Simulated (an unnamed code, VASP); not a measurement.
# ZrSeS in two plane-wave programs

One calculation is typed for both programs; each brings its own data sets. How far apart do they land? The cell is taken from a series of runs on this material, whose earlier steps may have relaxed, scaled, displaced or heated it; both programs get it as it stands.

Calculated with the unnamed code; plane waves, with VASP 6.6.1 beside it; PBEsol.

**1. The structure**

The cell holds 3 atoms: 1 Zr, 1 S and 1 Se. Cell: a = 3.833 Å, b = 3.833 Å, c = 30.000 Å, α = 90.0°, β = 90.0°, γ = 120.0°. Vacuum lies along c.

**2. The unnamed code: zone-centre phonons, PBEsol**

The unnamed code runs on its PAW soft_1 files.

Second derivatives magnify differences that forces hide, and they need a tight electronic threshold.

Input file input.yaml:

```yaml
crystal:
  lattice:
    - [3.832747517, 0.0, 0.0]
    - [-1.9163737585, 3.319256716, 0.0]
    - [0.0, 0.0, 30.0]
  atoms:
    - { symbol: Zr, position: [0.0, 0.0, 0.3350759184] }
    - { symbol: S, position: [0.3333333333, 0.6666666667, 0.3788005119] }
    - { symbol: Se, position: [0.6666666667, 0.3333333333, 0.2827902365] }
  periodic: [true, true, false]
kpoints:
  mp_grid: { grid: [12, 12, 1] }
hamiltonian:
  xc: pbesol
  pseudopotentials: { kind: paw, paw: { folder: soft_1 }, xc_functional: pbe }
scf:
  occupations: { method: fixed }
output:
  eigenvalues: true
phonons:
  method: dfpt
```

Started as:

```console
> dft run input.yaml --threads 4 --pin off --max-ram 16384MiB --backend cpu --events-out ev --progress --plain --runs-dir out
```

Numbers of over 12 decimals in the logs are rounded to 6 here.

Output:

```text
Engine: dft, aarch64-unknown-linux-gnu
Pseudopotentials: kind: paw
Pseudopotential: Zr, paw, valence charge 12, recommended cutoff 420 eV (normal), soft_1/Zr.paw
Pseudopotential: S, paw, valence charge 6, recommended cutoff 420 eV (normal), soft_1/S.paw
Pseudopotential: Se, paw, valence charge 16, recommended cutoff 420 eV (normal), soft_1/Se.paw
Functional definition: PBEsol
  exchange = pbesol_x
  correlation = pbesol_c
Crystal: 3 atoms, lattice volume = 381.656 Å³
Basis set: ecut = 420 eV, 7493 PW (Γ), exchange–correlation on 54×54×432 points (8 copies of the dense FFT grid, shifted against one another)
Bands: 21, of which v1, the nominal top of the filled ones, is band 17 counted from 1 (16 counted from 0)
Symmetry: 6 space group operations
k-points: 43 of 144 (irreducible under 2 space group operations, time reversal used)
Non-local potential: Zr, projectors of the file, l = 0: 3, l = 1: 2, l = 2: 2, l = 3: 1
Non-local potential: S, projectors of the file, l = 0: 2, l = 1: 2, l = 2: 1
Non-local potential: Se, projectors of the file, l = 0: 2, l = 1: 2, l = 2: 3, l = 3: 1
PAW form: soft (Blöchl's): semilocal exchange-correlation on the pseudo side does not see the compensation charge
PAW frozen core: Zr, regenerated for the run's functional, and the local potential with it (the file was generated under x = pbe(κ = 0.804, μ = 0.219515), c = pbe(β = 0.066725))
PAW frozen core: S, regenerated for the run's functional, and the local potential with it (the file was generated under x = pbe(κ = 0.804, μ = 0.219515), c = pbe(β = 0.066725))
PAW frozen core: Se, regenerated for the run's functional, and the local potential with it (the file was generated under x = pbe(κ = 0.804, μ = 0.219515), c = pbe(β = 0.066725))
PAW one-centre angular grid: Zr, 590 points (default); XC on 64 Gauss nodes
PAW one-centre angular grid: S, 110 points (default); XC on 64 Gauss nodes
PAW one-centre angular grid: Se, 590 points (default); XC on 64 Gauss nodes
Initial density: superposition of atomic densities (neutral atoms: chi_scale 0, normalization atom)
Initial wavefunctions: pseudopotential atomic-orbital guess
Functional: x = pbesol(κ = 0.804, μ = 0.123457), c = pbesol(β = 0.046)
SCF iter   1: F=—  HF=-10442.734978 eV  |F-HF|=—  |Δ(HF+E_count)|=         —  Δρ=1.96e-2  dr2=2.43e0  ethr=3.10e-3  ⟨swp⟩=6.8  Hψ=4982  notcnv=0  defer=81
preconditioner: auto → none  [insulator: Δε(μ)=1.823 eV  Ē_g=8.146 eV  n_scr=16 (ndim 8)  ℏωp=7.6 eV  f_vac=0.769  ε∞_Penn≈1.9]
SCF iter   2: F=—  HF=-10442.190248 eV  |F-HF|=—  |Δ(HF+E_count)|=   5.45e-1  Δρ=1.13e-2  dr2=1.00e0  ethr=3.10e-3  ⟨swp⟩=5.2  Hψ=2655  notcnv=0  defer=73
SCF iter   3: F=—  HF=-10442.079332 eV  |F-HF|=—  |Δ(HF+E_count)|=   1.11e-1  Δρ=6.26e-3  dr2=4.72e-1  ethr=2.95e-3  ⟨swp⟩=4.3  Hψ=1829  notcnv=0  defer=82
SCF iter   4: F=—  HF=-10442.026492 eV  |F-HF|=—  |Δ(HF+E_count)|=   5.28e-2  Δρ=3.57e-3  dr2=1.51e-1  ethr=1.39e-3  ⟨swp⟩=3.0  Hψ=1507  notcnv=0  defer=85
SCF iter   5: F=—  HF=-10442.009163 eV  |F-HF|=—  |Δ(HF+E_count)|=   1.73e-2  Δρ=2.13e-3  dr2=2.20e-2  ethr=4.45e-4  ⟨swp⟩=3.8  Hψ=1446  notcnv=0  defer=86
SCF iter   6: F=—  HF=-10442.008074 eV  |F-HF|=—  |Δ(HF+E_count)|=   1.09e-3  Δρ=9.56e-4  dr2=3.37e-3  ethr=6.46e-5  ⟨swp⟩=2.8  Hψ=1526  notcnv=0  defer=86
SCF iter   7: F=—  HF=-10442.008014 eV  |F-HF|=—  |Δ(HF+E_count)|=   5.98e-5  Δρ=2.84e-4  dr2=2.73e-4  ethr=9.90e-6  ⟨swp⟩=3.0  Hψ=1428  notcnv=0  defer=86
SCF iter   8: F=—  HF=-10442.008038 eV  |F-HF|=—  |Δ(HF+E_count)|=   2.36e-5  Δρ=5.31e-5  dr2=6.07e-6  ethr=8.03e-7  ⟨swp⟩=2.8  Hψ=1637  notcnv=0  defer=86
SCF iter   9: F=—  HF=-10442.008039 eV  |F-HF|=—  |Δ(HF+E_count)|=   1.27e-6  Δρ=1.13e-5  dr2=3.49e-7  ethr=1.78e-8  ⟨swp⟩=3.5  Hψ=1789  notcnv=0  defer=83
SCF iter  10: F=—  HF=-10442.008117 eV  |F-HF|=—  |Δ(HF+E_count)|=   7.81e-5  Δρ=1.36e-6  dr2=1.20e-8  ethr=1.03e-9  ⟨swp⟩=3.7  Hψ=2060  notcnv=0  defer=80
SCF iter  11: F=—  HF=-10442.008117 eV  |F-HF|=—  |Δ(HF+E_count)|=   1.65e-9  Δρ=2.30e-7  dr2=5.06e-10  ethr=3.52e-11  ⟨swp⟩=3.1  Hψ=1570  notcnv=0  defer=78
SCF iter  12: F=-10442.008117 eV  HF=-10442.008117 eV  |F-HF|=1.16e-10  |Δ(HF+E_count)|=  1.31e-10  Δρ=7.23e-8  dr2=4.75e-11  ethr=1.00e-12  ⟨swp⟩=20.4  Hψ=8899  notcnv=0
SCF 1 converged in 12 iterations: F = -10442.008117 eV  dr2 = 4.75e-11
  greatest PAW one-centre occupation: 1.000 electrons in one spin orbital (limit 2), on the Se atom at site 2 (counted from 0), in its partial waves of l = 2
DFPT response loops at Γ: preconditioner auto → none (the input reference at scf.mixing.eps_inf says where Resta's filter doesn't serve); β = 0.50; Broyden in place of MSR1
SCF converged after 12 iterations
Free energy (F): -10442.008117 eV
Harris-Foulkes:  -10442.008117 eV  (|F-HF|=1.16e-10)
Internal energy: -10442.008117 eV  (E = F + TS)
E sigma→0 (E₀):  -10442.008117 eV
Fermi energy:    -6.080959 eV
--- Per-component energies (eV) ---
  E_band       = -1006.313212
  E_kinetic    = 529.751972
  E_local      = -53859.260627  (includes V_loc(G=0)·N_el)
  E_nonlocal   = -243.938669
  E_hartree    = 26607.603471
  E_xc         = -325.655971
  E_vxc        = -354.386622  (∫ρ·V_xc dr)
  E_paw        = -5587.827430  (= ΣΔE_a)
  E_vpaw       = -293.686347  (= ΣTr[D̂ρ^β])
  E_aug_tail   = -0.000400  (compensation charges beyond the density's cutoff)
  E_ewald      = 22436.083415
  E_core_change = 1.236122  (= ΣΔE_core)
  E_smearing   = -0.000000  (= −TS)
  E_closure    = -0.000000  (closes the sum)
  Σ components = -10442.008117   (vs F -10442.008117, Δ=0.00e0)
--- Band table (eV; the first three rows and the last of 43) ---
  k-point 0: bands = [... 13 lower, -9.0006, -6.8742, -6.0810, -6.0810, -4.8043, -4.8043, -3.7656, -1.1543]
  k-point 1: bands = [... 13 lower, -8.9610, -6.7744, -6.5380, -6.3028, -4.7075, -4.5468, -3.6350, -1.5814]
  k-point 2: bands = [... 13 lower, -8.8598, -7.5009, -6.6792, -6.4908, -4.7212, -4.0864, -3.3989, -2.0381]
  k-point 42: bands = [... 13 lower, -8.7808, -8.1359, -7.9802, -7.1748, -4.2585, -3.6270, -3.3080, -1.7980]
--- Phonons (Γ-DFPT): 6 representative perturbations + reference, on 43 of 144 k-points (Σ response iterations 28) ---
  k mesh reduced under 2 symmetry operations, with k and −k counted as one. Each operation leaves every solved perturbation unchanged. A smaller set is not used because it would not reduce the number of displacements times k-points to solve
  ASR residual: 6.324e-5 → 0.000e0 eV/Å²; symmetrization residual: 1.090e-5 eV/Å²
  ASR residual per site (eV/Å²): 6.32e-5 1.84e-5 4.34e-5
  Γ frequencies (cm⁻¹): 0.00 0.00 0.00 111.88 111.88 212.18 215.03 215.03 291.36
  non-analytic LO–TO correction: not included (Born effective charges unavailable; polar crystals: no LO–TO splitting at Γ)
```

The job ended after 85 s (4 threads of Arm Neoverse V1, shared host; peak memory 1.6 GiB).

(Continued in part 2 of 2.)

[Lines on the potential files, build, host, timing and source positions are cut from VASP's logs without a mark.]

[Logs are printed without paths, hosts, clocks, repeated set-up lines and the standing remarks that a program may print on its own settings, such as how far it seeks lower states.]

[Hosts, paths, dates, database ids (printed as entryN), source tags and the programs' standing remarks are cut or masked in the printed files.]
